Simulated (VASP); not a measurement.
Runs of VASP 6.6.1 on Si6Sn. The structure is that of space group P6/m (No. 175), or close to it. The cells are those of the table. 

```tsv
task	cell	k mesh	cutoff (eV)	smearing	gap on the mesh (eV)	pressure (GPa)	relaxed volume (Å³/atom)	largest force (eV/Å)
single point	a = 7.323, b = 7.323, c = 2.619 Å, angles 90.0, 90.0, 120.0°, 7 atoms	6 × 6 × 12	520	gaussian 0.1 eV	none	0.0	-	0.01
single point	a = 7.326, b = 7.326, c = 2.582 Å, angles 90.0, 90.0, 120.0°, 7 atoms	3 × 3 × 6	520	gaussian 0.2 eV	none	(b)	-	(a)
relaxation of cell and atoms	relaxed from a = 7.326, b = 7.326, c = 2.582 Å, angles 90.0, 90.0, 120.0°, 7 atoms	6 × 6 × 12	600	gaussian 0.1 eV	-	0.0	17.38	-
relaxation of cell and atoms	relaxed from a = 7.000, b = 7.000, c = 2.650 Å, angles 90.0, 90.0, 120.0°, 7 atoms	3 × 3 × 6	600	gaussian 0.2 eV	-	-0.2	17.27	0.07
```

Alike in all rows: level PBE; potentials or basis VASP PAW PBE potentials, release 64 (Si, Sn_d); no spin polarisation.

**Question.** Estimate the missing entries.

**Answer.** (a) 0.02; (b) 0.4.

Caveats: some runs use coarse meshes; spin-orbit coupling is left out, which moves the levels of the heavy elements; the bands computed are all filled at some k points, so no gap is given (some runs); the relaxation stopped at a loose force limit of 0.08 eV/Å, so its end isn't a converged minimum (some runs).

A k mesh can miss the band edges, and the runs leave out spin-orbit coupling on Sn.

A gap of «none» marks levels without a gap at the run's occupations.

Wall-clock times with 7 atoms in the input: PBE single point (2 runs), 53 s to 3 min each; PBE cell relaxation (2 runs), 5.6 to 18 min each. They ran on one MPI rank of Intel Xeon 6975P-C. Launch command: `mpirun -np 1 vasp_std > vasp.out`. Each time covers all that its run computed. The hosts were shared with other jobs, which can slow a run.

Follow-up:

The output of one of the VASP runs behind these results (Si6Sn, PBE, 3×3×6 mesh) holds a warning:

```
Your highest band is occupied at some k-points! Unless you are
performing a calculation for an insulator or semiconductor, without
unoccupied bands, you have included TOO FEW BANDS!! Please increase
the parameter NBANDS in file INCAR to ensure that the highest band
is unoccupied at all k-points. It is always recommended to include
a few unoccupied bands to accelerate the convergence of
molecular-dynamics runs (even for insulators or semiconductors),
since the presence of unoccupied bands improves wavefunction
prediction and helps to suppress 'band-crossings'.
```

With 23 bands the highest one wasn't always empty. A run without an empty band can't tell whether further states should be occupied, and if they should, its results are off.

So the calculation was run again with this line in the INCAR, all else as before:

```
NBANDS = 33
```

The warning no longer appears.

|  | first run | second run |
| --- | --- | --- |
| relaxed volume per atom (Å³) | 17.27 | 17.29 |

Here the values hardly move, which could only be known by checking.

Both runs used VASP 6.6.1, the later one in a build with local bug fixes. The second took 210 s on one core of an Intel Xeon 6975P-C, on a shared host.
